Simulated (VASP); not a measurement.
# AlP5 (P-6m2) in VASP: notebook

The runs below take AlP5 through relaxation of cell and atoms, single point, with PBE.

All numbers are computed with VASP 6.6.1; they aren't measurements. Logs are shortened: lines on timing, memory, paths and dates and some standing lists are left out, and cuts for length are marked.

## (1) The cell of the first run

Symmetry: P-6m2, No. 187, hexagonal system. The conventional cell has a = 3.238 Å, b = 3.238 Å, c = 15.676 Å, α = 90.00°, β = 90.00°, γ = 120.00°. Al (site symmetry -6m2) has 6 Al at 3.24 Å and 6 P at 3.38 Å within 4.3 Å. P (site symmetry 3m) has 9 P at 3.09 to 3.24 Å and 3 Al at 3.38 Å within 4.1 Å. Within 4.1 Å of P (site symmetry 3m) lie 12 P at 3.09 to 3.24 Å. Within 4.2 Å of P (site symmetry -6m2) lie 12 P at 3.18 to 3.24 Å.

The cell was generated, and may not be a known phase.

## (2) Relaxation of cell and atoms, PBE

INCAR reads:

```
PREC = Accurate
ENCUT = 600
EDIFF = 1E-7
ISMEAR = 0
SIGMA = 0.1
LREAL = False
LASPH = True
NELM = 100
ALGO = Normal
ISIF = 3
LWAVE = False
LCHARG = False
GGA = PE
IBRION = 2
NSW = 90
EDIFFG = -0.04
```

KPOINTS reads:

```
regular mesh
0
Gamma
  6 6 1
```

POSCAR reads:

```
AlP5
1.0
    3.2381298000      0.0000000000      0.0000000000
   -1.6190649000      2.8043026600      0.0000000000
    0.0000000000      0.0000000000     15.6759028800
Al P
1 5
Direct
    0.0000000000      0.0000000000      0.0000000000
    0.3333333300      0.6666666700      0.8205980100
    0.0000000000      0.0000000000      0.6637480300
    0.3333333300      0.6666666700      0.5000000000
    0.0000000000      0.0000000000      0.3362519700
    0.3333333300      0.6666666700      0.1794019900
```

Potentials or basis: VASP PAW PBE potentials, release 64 (Al, P).

Run with:

```sh
> cat potpaw_PBE.64/Al/POTCAR potpaw_PBE.64/P/POTCAR > POTCAR
> mpirun -np 1 vasp_std > vasp.out
```

OUTCAR:

```text
PREC = Accurate
   ENCUT = 600
   EDIFF = 1E-7
   ISMEAR = 0
   LREAL = False
   LASPH = True
   NELM = 100
   ISIF = 3
   GGA = PE
   IBRION = 2
   NSW = 90
   EDIFFG = -0.04

 ion  position               nearest neighbor table
   1  0.000  0.000  0.000-
   2  0.333  0.667  0.821-
   3  0.000  0.000  0.664-
   4  0.333  0.667  0.500-
   5  0.000  0.000  0.336-
   6  0.333  0.667  0.179-

  LATTYP: Found a hexagonal cell.
 ALAT       =     3.2381298000
 C/A-ratio  =     4.8410359832

  Lattice vectors:

 A1 = (   3.2381298000,   0.0000000000,   0.0000000000)
 A2 = (  -1.6190649000,   2.8043026600,   0.0000000000)
 A3 = (   0.0000000000,   0.0000000000,  15.6759028800)

Analysis of symmetry for initial positions (statically):
=====================================================================
 Subroutine PRICEL returns:
 Original cell was already a primitive cell.

 Routine SETGRP: Setting up the symmetry group for a
 hexagonal supercell.

 Subroutine GETGRP returns: Found 12 space group operations
 (whereof 12 operations were pure point group operations)
 out of a pool of 24 trial point group operations.

The static configuration has the point symmetry D_3h.

Analysis of symmetry for dynamics (positions and initial velocities):
=====================================================================
 Subroutine PRICEL returns:
 Original cell was already a primitive cell.

 Routine SETGRP: Setting up the symmetry group for a
 hexagonal supercell.

 Subroutine GETGRP returns: Found 12 space group operations
 (whereof 12 operations were pure point group operations)
 out of a pool of 24 trial point group operations.

The dynamic configuration has the point symmetry D_3h.

 Subroutine INISYM returns: Found 12 space group operations
 (whereof 12 operations are pure point group operations),
 and found     1 'primitive' translations

----------------------------------------------------------------------------------------

                                     Primitive cell

  volume of cell :     142.3481

  direct lattice vectors                    reciprocal lattice vectors
     3.238129800  0.000000000  0.000000000     0.308820233  0.178297445  0.000000000
    -1.619064900  2.804302660  0.000000000     0.000000000  0.356594891  0.000000000
     0.000000000  0.000000000 15.675902880     0.000000000  0.000000000  0.063792179

  length of vectors
     3.238129800  3.238129793 15.675902880     0.356594890  0.356594891  0.063792179

  position of ions in fractional coordinates (direct lattice)
[... 67 lines left out ...]
   ENCUT  =  600.0 eV  44.10 Ry    6.64 a.u.   6.47  6.47 31.31*2*pi/ulx,y,z
   NELM   =    100;   NELMIN=  2; NELMDL= -5     # of ELM steps
   EDIFF  = 0.1E-06   stopping-criterion for ELM
   LREAL  =      F    real-space projection
   EDIFFG = -.4E-01   stopping-criterion for IOM
   NSW    =     90    number of steps for IOM
   IBRION =      2    ionic relax: 0-MD 1-quasi-New 2-CG
   NFREE  =      1    steps in history (QN), initial steepest desc. (CG)
   ISIF   =      3    stress and relaxation
   ISYM   =      2    0-nonsym 1-usesym 2-fastsym
   POTIM  = 0.5000    time-step for ionic-motion
   TEBEG  =    0.0;   TEEND  =   0.0 temperature during run
   PSTRESS=    0.0 pullay stress
   NELECT =      28.0000    total number of electrons
   NUPDOWN=      -1.0000    fix difference up-down
   EMIN   =  10.00;   EMAX   =-10.00  energy-range for DOS
   EFERMI =   0.00;   METHOD = LEGACY
   ISMEAR =     0;   SIGMA  =   0.10  broadening in eV -4-tet -1-fermi 0-gaus
   EFERMI_NEDOS =   21; number of points for ismear=-14 and -15
   IALGO  =     38    algorithm
   IMIX   =      4    mixing-type and parameters
     AMIX     =   0.40;   BMIX     =  1.00
     AMIX_MAG =   1.60;   BMIX_MAG =  1.00
  volume/ion in A,a.u.               =      23.72       160.10
  Fermi-wavevector in a.u.,A,eV,Ry     =   0.952088  1.799185 12.333286  0.906471
  Thomas-Fermi vector in A             =   2.080618
   LORBIT       =      0    0 simple, 1 ext, 2 COOP (PROOUT), +10 PAW based schemes
   GGA     = PE    functional components
   LHFCALC =     F    Hartree Fock is set to
   AEXX    =    0.0000 exact exchange contribution
   IVDW    =     0    specifies the selected vdW correction
   LEPSILON=     F    determine dielectric tensor
   LRPA    =     F    only Hartree local field effects (RPA)
 conjugate gradient relaxation of ions
 non-spin polarized calculation
 Gauss-broadening in eV      SIGMA  =   0.10
  energy-cutoff  :      600.00
  volume of cell :      142.35
 maximum number of plane-waves:      4791
 NGX is ok and might be reduce to    28

--------------------------------------- Ionic step        1  -------------------------------------------

 number of electron      27.9999999 magnetization

 Free energy of the ion-electron system (eV)
  ---------------------------------------------------
  ext. energy  EPLUGINS =         0.00000000
  ---------------------------------------------------
  free energy    TOTEN  =       -22.65611295 eV

  energy without entropy =      -22.60742823  energy(sigma->0) =      -22.63177059

 E-fermi :   4.1605     XC(G=0):  -9.3198

 val. band max:        4.1552157986   @ k =   0.3333   0.1667   0.0000
 cond. band min:       4.2903326364   @ k =   0.5000  -0.0000   0.0000
 fundamental gap:      0.1351168378
 Fermi energy:         4.1604507798

 k-point     1 :       0.0000    0.0000    0.0000
  band No.  band energies     occupation
      1      -8.2206      2.00000
      2      -7.8613      2.00000
      3      -7.1121      2.00000
      4      -6.1399      2.00000
      5      -5.4334      2.00000
      6      -2.4446      2.00000
[... 249 lines left out ...]
  FREE ENERGIE OF THE ION-ELECTRON SYSTEM (eV)
  ---------------------------------------------------
  free  energy   TOTEN  =       -26.8285911421 eV

  energy  without entropy=      -26.8046542510  energy(sigma->0) =      -26.81662270

[... ionic steps 4 to 20 ...]

--------------------------------------- Ionic step       21  -------------------------------------------

 number of electron      28.0000000 magnetization

------------------------ aborting loop because EDIFF is reached ----------------------------------------
[... 75 lines left out ...]
--------------------------------------- Ionic step       23  -------------------------------------------

 number of electron      28.0000000 magnetization

 Free energy of the ion-electron system (eV)
  ---------------------------------------------------
  ext. energy  EPLUGINS =         0.00000000
  ---------------------------------------------------
  free energy    TOTEN  =       -26.99010175 eV

  energy without entropy =      -26.97512154  energy(sigma->0) =      -26.98261164

 E-fermi :   9.5139     XC(G=0): -11.2687

 val. band max:        9.1604864326   @ k =   0.3333   0.1667   0.0000
 cond. band min:       9.5616394394   @ k =   0.3333   0.1667   0.0000
 fundamental gap:      0.4011530068
 Fermi energy:         9.5139458747

 k-point     1 :       0.0000    0.0000    0.0000
  band No.  band energies     occupation
      1      -6.5905      2.00000
      2      -5.6453      2.00000
      3      -5.1538      2.00000
      4      -3.8135      2.00000
      5      -2.5235      2.00000
      6       0.7464      2.00000
[... 169 lines left out ...]
  FREE ENERGIE OF THE ION-ELECTRON SYSTEM (eV)
  ---------------------------------------------------
  free  energy   TOTEN  =       -26.9901017504 eV

  energy  without entropy=      -26.9751215378  energy(sigma->0) =      -26.98261164

 reached required accuracy - stopping structural energy minimisation
```

Wall time 21 min (1 thread of Intel Xeon 6975P-C (Granite Rapids), shared host); peak memory 0.32 GiB.

Results:

| Quantity | Value |
| --- | --- |
| Free energy | -26.9901 eV |
| Relaxed volume | 14.77 Å³/atom |
| Relaxed cell | a = 2.734 Å, b = 2.734 Å, c = 13.689 Å, α = 90.00°, β = 90.00°, γ = 120.00° |
| Space group after relaxing (to 0.1 Å) | P-6m2 (No. 187) |
| Energy gained by relaxing | 722.3 meV/atom |
| Ionic steps | 23 |
| Pressure after relaxing | -0.2 GPa |
| Largest force after relaxing | 0.039 eV/Å |

Forces in eV/Å, atoms in the order of the input:
```
Al   0.000  0.000  0.000
P    0.000  0.000  0.039
P    0.000  0.000  0.017
P    0.000  0.000  0.000
P    0.000  0.000 -0.017
P    0.000  0.000 -0.039
```

Step by step:
```tsv
step	energy change (eV)	largest force (eV/Å)	pressure (GPa)	volume (Å³)
1	0.0000	0.4741	-16.13	142.35
2	-3.8545	0.4502	-7.90	98.58
3	-4.1725	0.6639	-0.68	89.22
4	-4.1753	0.6939	0.36	88.23
5	-4.2169	0.2113	2.83	86.61
6	-4.2603	0.2471	1.56	87.31
7	-4.2714	0.1712	-0.38	89.03
8	-4.2714	0.1714	-0.38	89.02
9	-4.2753	0.1606	-0.33	88.91
10	-4.2859	0.1325	-0.20	88.58
11	-4.3012	0.0872	0.21	87.92
12	-4.2765	0.1339	1.95	86.59
13	-4.3039	0.0626	0.45	87.65
14	-4.3042	0.0584	0.63	87.49
15	-4.3181	0.1207	-0.07	88.18
16	-4.3182	0.1209	-0.10	88.20
17	-4.3225	0.1216	-0.05	88.07
18	-4.3241	0.1168	-0.09	88.12
19	-4.3268	0.0999	0.10	88.00
20	-4.3307	0.0512	0.70	87.63
21	-4.3328	0.0466	0.35	88.02
22	-4.3336	0.0435	-0.09	88.53
23	-4.3340	0.0392	-0.15	88.61
```

Final structure:
```
Al P
1.0
     2.73404    0.00000    0.00000
    -1.36702    2.36775    0.00000
     0.00000    0.00000   13.68858
Al P
1 5
Cartesian
  0.0000 0.0000 0.0000
  0.0000 1.5785 11.4455
  0.0000 0.0000 9.0657
  0.0000 1.5785 6.8443
  0.0000 0.0000 4.6229
  0.0000 1.5785 2.2431
```

Caveat: the k points lie up to 0.46 Å⁻¹ apart in the final cell; the volume moved by over 15 % at a fixed basis, so the end points are rough; the highest band isn't always empty, so the run may have too few bands.

## (3) Relaxation of cell and atoms, PBE

This run uses another cell than the first one, of 14.71 Å³/atom.

INCAR reads:

```
SYSTEM = AlP5
ALGO = Normal ; EDIFF = 1E-7
EDIFFG = -0.04 ; ENCUT = 600
GGA = PE ; IBRION = 2
ISIF = 3 ; ISMEAR = 0
LASPH = .True. ; LCHARG = .False.
LREAL = .False. ; LWAVE = .False.
NELM = 80 ; NSW = 90
PREC = Accurate ; SIGMA = 0.1
```

KPOINTS reads:

```
k-points
0
Gamma
  6 6 2
  0 0 0
```

POSCAR reads:

```
AlP5
1.0
    2.7286101069      0.0000000000      0.0000000000
   -1.3643050534      2.3630456696      0.0000000000
    0.0000000000      0.0000000000     13.6866963153
Al P
1 5
Direct
    0.0000000000      0.0000000000      0.0000000000
    0.3333333333      0.6666666667      0.8355271740
    0.0000000000      0.0000000000      0.6621286438
    0.3333333333      0.6666666667      0.5000000000
    0.0000000000      0.0000000000      0.3378713562
    0.3333333333      0.6666666667      0.1644728260
```

Potentials or basis: VASP PAW PBE potentials, release 64 (Al, P).

Run with:

```sh
> cat potpaw_PBE.64/Al/POTCAR potpaw_PBE.64/P/POTCAR > POTCAR
> mpirun -np 1 vasp_std > vasp.out
```

Wall time 6.9 min (1 thread of Intel Xeon 6975P-C (Granite Rapids), shared host); peak memory 0.24 GiB.

The run converged. Its results:

| Item | Value |
| --- | --- |
| Free energy | -26.9731 eV |
| Relaxed volume | 14.77 Å³/atom |
| Relaxed cell | a = 2.760 Å, b = 2.760 Å, c = 13.435 Å, α = 90.00°, β = 90.00°, γ = 120.00° |
| Space group after relaxing (to 0.1 Å) | P-6m2 (No. 187) |
| Energy gained by relaxing | 7.0 meV/atom |
| Ionic steps | 15 |
| Pressure after relaxing | 0.2 GPa |
| Largest force after relaxing | 0.039 eV/Å |

Forces in eV/Å, atoms in the order of the input:
```
Al   0.000  0.000  0.000
P    0.000  0.000  0.008
P    0.000  0.000 -0.039
P    0.000  0.000  0.000
P    0.000  0.000  0.039
P    0.000  0.000 -0.008
```

Stress tensor (GPa, compression positive):
```
0.11 0.00 0.00
0.00 0.11 0.00
0.00 0.00 0.35
```

The path:
```csv
step,energy change (eV),largest force (eV/Å),pressure (GPa),volume (Å³)
1,0.0000,0.0207,0.51,88.25
2,-0.0229,0.1287,-0.54,88.84
3,-0.0274,0.1628,-1.07,89.23
4,-0.0277,0.1601,-0.97,89.15
5,-0.0313,0.1236,0.11,88.13
6,-0.0316,0.1327,-0.15,88.37
7,-0.0344,0.1142,0.22,88.09
8,-0.0352,0.0954,0.54,87.85
9,-0.0370,0.0837,0.34,88.09
10,-0.0391,0.0584,-0.15,88.72
11,-0.0409,0.0429,-0.20,88.83
12,-0.0415,0.0474,-0.25,88.94
13,-0.0415,0.0490,-0.25,88.95
14,-0.0421,0.0432,0.01,88.76
15,-0.0422,0.0394,0.19,88.64
```

Final structure:
```
CELL_PARAMETERS angstrom
2.76012 0.00000 0.00000
-1.38006 2.39033 0.00000
0.00000 0.00000 13.43477
ATOMIC_POSITIONS crystal
Al 0.00000 0.00000 0.00000
P 0.33333 0.66667 0.84107
P 0.00000 0.00000 0.66165
P 0.33333 0.66667 0.50000
P 0.00000 0.00000 0.33835
P 0.33333 0.66667 0.15893
```

Levels at points of the mesh, in eV from the Fermi level:
```
           k point  band 10  band 11  band 12  band 13  band 14  band 15  band 16  band 17  band 18
(0.00, 0.00, 0.00)     2.44     3.68     4.31     4.31     5.07     5.07     5.28     5.28     5.75
(0.50, 0.00, 0.00)    -5.21    -3.20    -2.88    -1.64    -0.80     0.49     1.01     1.45     1.88
(0.00, 0.00, 0.50)    -0.04     4.32     4.32     5.01     5.01     5.33     5.41     5.41     5.65
(0.50, 0.00, 0.50)    -4.79    -4.19    -2.57    -1.19    -0.44     0.50     0.74     1.01     1.38
```

Caveat: the k points lie up to 0.44 Å⁻¹ apart in the final cell; the highest band isn't always empty, so the run may have too few bands.

(Part 1 of 2 ends here.)

Checking the settings:

There is a warning in the output of some of the VASP runs behind these results:

```
Your highest band is occupied at some k-points! Unless you are
performing a calculation for an insulator or semiconductor, without
unoccupied bands, you have included TOO FEW BANDS!! Please increase
the parameter NBANDS in file INCAR to ensure that the highest band
is unoccupied at all k-points. It is always recommended to include
a few unoccupied bands to accelerate the convergence of
molecular-dynamics runs (even for insulators or semiconductors),
since the presence of unoccupied bands improves wavefunction
prediction and helps to suppress 'band-crossings'.
```

With so few bands the highest one wasn't always empty. A run without an empty band can't tell whether further states should be occupied, and if they should, its results are off.

Each run in the table below was done again with the change shown and all else as before. The warning no longer appears. No other runs are compared here.

| run | change | quantity | first run | second run |
| --- | --- | --- | --- | --- |
| AlP5, PBE, 6×6×1 mesh | NBANDS default → 26 | energy per atom, σ → 0 (eV) | -4.4971 | -4.5022 |
| AlP5, PBE, 6×6×2 mesh | NBANDS default → 26 | energy per atom, σ → 0 (eV) | -4.4942 | -4.4946 |

As far as this setting goes, the second runs' values are the better ones. But at least one second run ends far from its input cell, whose plane waves it kept, so it should be relaxed again from there. The other settings and the input cells are as before, and weren't tested. What the text above works out from the first values needs another look.

All runs used VASP 6.6.1, the later ones in a build with local bug fixes. The second runs took 256 s to 8.7 min each on one core of an Intel Xeon, on a shared host.
